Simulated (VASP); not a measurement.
Runs of VASP 6.6.1 on Ce. The structure is that of space group Fm-3m (No. 225), or close to it. The cells are those of the table. 

```tsv
spin	cell	k mesh	smearing	gap on the mesh (eV)	pressure (GPa)	moment (μB)
collinear, ferromagnetic start	a = 3.198 Å, angles 60.0°, 1 atom	12 × 12 × 12	fermi-dirac 0.01 eV	none	-0.6	0.00
off	a = 3.203 Å, angles 60.0°, 1 atom	12 × 12 × 12	methfessel-paxton 1 eV	none	(a)	-
collinear, ferromagnetic start	a = 3.198 Å, angles 60.0°, 1 atom	4 × 4 × 4	fermi-dirac 0.05 eV	none	-2.6	0.00
off	a = 3.203 Å, angles 60.0°, 1 atom	12 × 12 × 12	methfessel-paxton 0.2 eV	none	-1.0	-
collinear, ferromagnetic start	a = 3.198 Å, angles 60.0°, 1 atom	12 × 12 × 12	methfessel-paxton 0.3 eV	none	-1.0	0.00
off	a = 3.203 Å, angles 60.0°, 1 atom	13 × 13 × 13	fermi-dirac 0.1 eV	none	-0.6	-
collinear, ferromagnetic start	a = 3.198 Å, angles 60.0°, 1 atom	12 × 12 × 12	fermi-dirac 0.1 eV	none	(b)	0.00
collinear, ferromagnetic start	a = 3.198 Å, angles 60.0°, 1 atom	12 × 12 × 12	methfessel-paxton 0.1 eV	none	-0.6	0.00
collinear, ferromagnetic start	a = 3.198 Å, angles 60.0°, 1 atom	12 × 12 × 12	fermi-dirac 0.2 eV	none	1.1	0.00
collinear, ferromagnetic start	a = 3.198 Å, angles 60.0°, 1 atom	12 × 12 × 12	fermi-dirac 0.05 eV	none	-0.6	0.00
collinear, ferromagnetic start	a = 3.198 Å, angles 60.0°, 1 atom	12 × 12 × 12	fermi-dirac 1 eV	none	21.3	0.00
```

Alike in all rows: task single point; level LDA; potentials or basis VASP PAW LDA potentials, release 64 (Ce); cutoff (eV) 500.

Question: Estimate the missing entries.

Answer: (a) -1.1; (b) -0.4.

Caveats: some runs use coarse meshes; spin-orbit coupling is left out, which moves the levels of the heavy elements; semilocal functionals describe open f shells poorly, which spoils levels, moments and volumes; the magnetic or orbital state may not be the lowest (at least some runs); the moments typed at the start vanished in this run (at least some runs); so wide a smearing shifts energies and pressures (at least some runs); the highest band isn't always empty, so the run may have too few bands (at least some runs); the cell stands under pressure (at least some runs).

A k mesh can miss the band edges, and the runs leave out spin-orbit coupling on Ce.

A gap of «none» marks levels without a gap at the run's occupations.

Time and hardware: 11 timed runs behind this (LDA single point) took 10 to 64 s of wall time each (median 43 s), on one MPI rank of various AMD EPYC and Intel Xeon processors. Launch command: `mpirun -np 1 vasp_std > vasp.out`. The hosts were shared with other jobs, which can slow a run.

Refining the calculation:

The output of one of the VASP runs behind these results (Ce, LDA, 12×12×12 mesh) holds a warning:

```
Your highest band is occupied at some k-points! Unless you are
performing a calculation for an insulator or semiconductor, without
unoccupied bands, you have included TOO FEW BANDS!! Please increase
the parameter NBANDS in file INCAR to ensure that the highest band
is unoccupied at all k-points. It is always recommended to include
a few unoccupied bands to accelerate the convergence of
molecular-dynamics runs (even for insulators or semiconductors),
since the presence of unoccupied bands improves wavefunction
prediction and helps to suppress 'band-crossings'.
```

With 12 bands the highest one wasn't always empty. A run without an empty band can't tell whether further states should be occupied, and if they should, its results are off.

So the calculation was run again with this line in the INCAR, and nothing else changed:

```
NBANDS = 18
```

The warning no longer appears.

|  | first run | second run |
| --- | --- | --- |
| energy per atom, σ → 0 (eV) | -6.7787 | -6.7849 |
| pressure (GPa) | -1.14 | -1.54 |

With the change the energy per atom falls by 0.0062 eV and the pressure falls by 0.40 GPa. As far as this setting goes, the second run's values are the better ones. The other settings and the input cell are as before, and weren't tested.

Both runs used VASP 6.6.1, the later one in a build with local bug fixes that don't change this comparison. The second took 13 s on one core of an Intel Xeon 6975P-C, on a shared host.
